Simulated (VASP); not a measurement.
ZrS: relaxation of cell and atoms with PBEsol

ZrS:

```xyz
2
Lattice="0.0000 2.6250 2.6250 2.6250 0.0000 2.6250 2.6250 2.6250 0.0000" Properties=species:S:1:pos:R:3 pbc="T T T"
Zr    0.0000    0.0000    0.0000
S     2.6250    2.6250    2.6250
```

- Program: VASP 6.6.1
- Task: relaxation of cell and atoms
- Functional: PBEsol
- Potentials or basis: VASP PAW PBE potentials, release 64 (Zr_sv, S)
- Cutoff: 600 eV
- k mesh: 4 × 4 × 4
- Occupations: gaussian, width 0.1 eV
- Spin: no spin polarisation
- Dipole correction: no
- Further INCAR settings: ALGO = Normal; EDIFF = 1e-06; IBRION = 2; EDIFFG = -0.01; NSW = 80; ISIF = 3

* Relaxed volume: 17.20 Å³/atom
* Relaxed cell: a = 3.650 Å, b = 3.650 Å, c = 3.650 Å, α = 60.00°, β = 60.00°, γ = 60.00°
* Space group after relaxing (to 0.05 Å): Fm-3m (No. 225)
* Energy gained by relaxing: 19.2 meV/atom
* Ionic steps: 4
* Pressure after relaxing: 0.0 GPa

Step by step:
| step | energy change (eV) | largest force (eV/Å) | pressure (GPa) | volume (Å³) |
| --- | --- | --- | --- | --- |
| 1 | 0.0000 | 0.0000 | -6.63 | 36.18 |
| 2 | 0.0224 | 0.0000 | 10.20 | 32.40 |
| 3 | -0.0383 | 0.0000 | -0.10 | 34.43 |
| 4 | -0.0383 | 0.0000 | 0.05 | 34.40 |

Final structure:
```cif
data_structure
_symmetry_space_group_name_H-M 'P 1'
_symmetry_Int_Tables_number 1
_cell_length_a 3.6504
_cell_length_b 3.6504
_cell_length_c 3.6504
_cell_angle_alpha 60.000
_cell_angle_beta 60.000
_cell_angle_gamma 60.000
_cell_volume 34.40
loop_
_atom_site_label
_atom_site_type_symbol
_atom_site_fract_x
_atom_site_fract_y
_atom_site_fract_z
_atom_site_occupancy
Zr1 Zr 0.00000 0.00000 0.00000 1
S1 S 0.50000 0.50000 0.50000 1
```

Levels at points of the mesh, in eV from the Fermi level:
| k point | band 5 | band 6 | band 7 | band 8 | band 9 | band 10 | band 11 | band 12 | band 13 |
| --- | --- | --- | --- | --- | --- | --- | --- | --- | --- |
| (0.00, 0.00, 0.00) | -15.95 | -3.42 | -3.42 | -3.42 | -1.31 | -1.31 | -1.31 | -0.57 | -0.57 |
| (0.50, 0.00, 0.00) | -14.20 | -8.15 | -6.04 | -6.04 | 1.77 | 1.77 | 2.06 | 2.12 | 6.07 |
| (0.50, 0.50, 0.00) | -15.06 | -6.21 | -4.38 | -4.38 | -3.54 | 0.71 | 2.75 | 2.75 | 3.18 |

Run time: 22 s on 1 thread of AMD EPYC 7R43 64-Core Processor (Zen 3) (shared host), peak memory 0.13 GiB.

Caveat: the k points lie up to 0.53 Å⁻¹ apart in the final cell; the bands computed are all filled at some k points, so no gap is given; the PAW data sets were made with another functional, which shifts forces and pressure a little.

A second look at the settings:

There is a warning in the output of the VASP run above:

```
Your highest band is occupied at some k-points! Unless you are
performing a calculation for an insulator or semiconductor, without
unoccupied bands, you have included TOO FEW BANDS!! Please increase
the parameter NBANDS in file INCAR to ensure that the highest band
is unoccupied at all k-points. It is always recommended to include
a few unoccupied bands to accelerate the convergence of
molecular-dynamics runs (even for insulators or semiconductors),
since the presence of unoccupied bands improves wavefunction
prediction and helps to suppress 'band-crossings'.
```

With 13 bands the highest one wasn't always empty. A run without an empty band can't tell whether further states should be occupied, and if they should, its results are off.

So the calculation was run again with this line in the INCAR, all else as before:

```
NBANDS = 19
```

The warning no longer appears.

|  | first run | second run |
| --- | --- | --- |
| relaxed volume per atom (Å³) | 17.20 | 17.20 |
| relaxed length of the first cell vector (Å) | 3.650 | 3.650 |

Here the values hardly move, which could only be known by checking.

Both runs used VASP 6.6.1, the later one in a build with local bug fixes. The second took 16 s on one core of an Intel Xeon 6975P-C, on a shared host.

Launch command:

```sh
cat potpaw_PBE.64/Zr_sv/POTCAR potpaw_PBE.64/S/POTCAR > POTCAR
mpirun -np 1 vasp_std > vasp.out
```
